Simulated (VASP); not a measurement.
Runs of VASP 6.6.1 on SbW2. It takes space group Fm-3m (No. 225, cubic). Conventional cell: a = 6.266 Å, b = 6.266 Å, c = 6.266 Å, α = 90.00°, β = 90.00°, γ = 90.00°. Around Sb (site symmetry m-3m) lie 8 W at 2.71 Å. Around W (site symmetry -43m) lie 4 Sb at 2.71 Å. The cell was built by a generator and needn't be a form met in nature.

| task | level | potentials or basis | cell | k mesh | cutoff (eV) | smearing | pressure (GPa) | relaxed volume (Å³/atom) |
| --- | --- | --- | --- | --- | --- | --- | --- | --- |
| band structure | r2SCAN | VASP PAW PBE potentials, release 64 (Sb, W_sv) | as given | 5 × 5 × 5 | 520 | fermi-dirac 0.05 eV | -1.9 | - |
| relaxation of cell and atoms | PBE | VASP PAW PBE potentials, release 64 (Sb, W_sv) | relaxed | 7 × 7 × 7 | 600 | fermi-dirac 0.05 eV | 0.1 | (a) |
| relaxation of cell and atoms | revPBE | VASP PAW PBE potentials, release 64 (Sb, W_sv) | relaxed | 7 × 7 × 7 | 600 | fermi-dirac 0.05 eV | 0.0 | 20.74 |
| relaxation of cell and atoms | PBE | VASP PAW PBE potentials, release 64 (Sb, W_sv) | relaxed | 7 × 7 × 7 | 600 | methfessel-paxton 0.1 eV | 0.0 | 20.52 |
| relaxation of cell and atoms | LDA | VASP PAW LDA potentials, release 64 (Sb, W_sv) | relaxed | 7 × 7 × 7 | 600 | fermi-dirac 0.05 eV | 0.0 | (b) |

Alike in all rows: no spin polarisation.

Problem. Fill in the values left out.

Solution. (a) 20.53; (b) 19.58.

Caveats: the PAW data sets were made with another functional, which shifts forces and pressure a little (some runs).

Not every run made on this cell is shown here.

Wall-clock times with 3 atoms in the input: PBE cell relaxation (2 runs), 33 to 35 s each; revPBE cell relaxation, 43 s; LDA cell relaxation, 56 s; r2SCAN band structure, 6.5 min. They ran on one MPI rank of Intel Xeon 6975P-C (Granite Rapids) or Intel Xeon Platinum 8559C (Emerald Rapids). Launch command: `mpirun -np 1 vasp_std > vasp.out`. Each time covers all that its run computed. The hosts were shared with other jobs, which can slow a run.

Refining the calculation:

There is a warning in the output of some of the VASP runs behind these results:

```
Your highest band is occupied at some k-points! Unless you are
performing a calculation for an insulator or semiconductor, without
unoccupied bands, you have included TOO FEW BANDS!! Please increase
the parameter NBANDS in file INCAR to ensure that the highest band
is unoccupied at all k-points. It is always recommended to include
a few unoccupied bands to accelerate the convergence of
molecular-dynamics runs (even for insulators or semiconductors),
since the presence of unoccupied bands improves wavefunction
prediction and helps to suppress 'band-crossings'.
```

With so few bands the highest one wasn't always empty. A run without an empty band can't tell whether further states should be occupied, and if they should, its results are off.

Each run in the table below was done again with the change shown and all else as before. The warning no longer appears. Rows with the same label are different runs. No other runs are compared here.

| run | change | quantity | first run | second run |
| --- | --- | --- | --- | --- |
| SbW2, LDA, 7×7×7 mesh | NBANDS default → 28 | relaxed volume per atom (Å³) | 19.58 | 19.59 |
| SbW2, PBE, 7×7×7 mesh | NBANDS default → 28 | relaxed volume per atom (Å³) | 20.52 | 20.52 |
| SbW2, PBE, 7×7×7 mesh | NBANDS default → 28 | relaxed volume per atom (Å³) | 20.53 | 20.53 |
| SbW2, revPBE, 7×7×7 mesh | NBANDS default → 28 | relaxed volume per atom (Å³) | 20.74 | 20.74 |

The values in the table hardly move, which could only be known by checking.

All runs used VASP 6.6.1, the later ones in a build with local bug fixes. The second runs took 50 s to 91 s each on one core of an Intel Xeon, on a shared host.
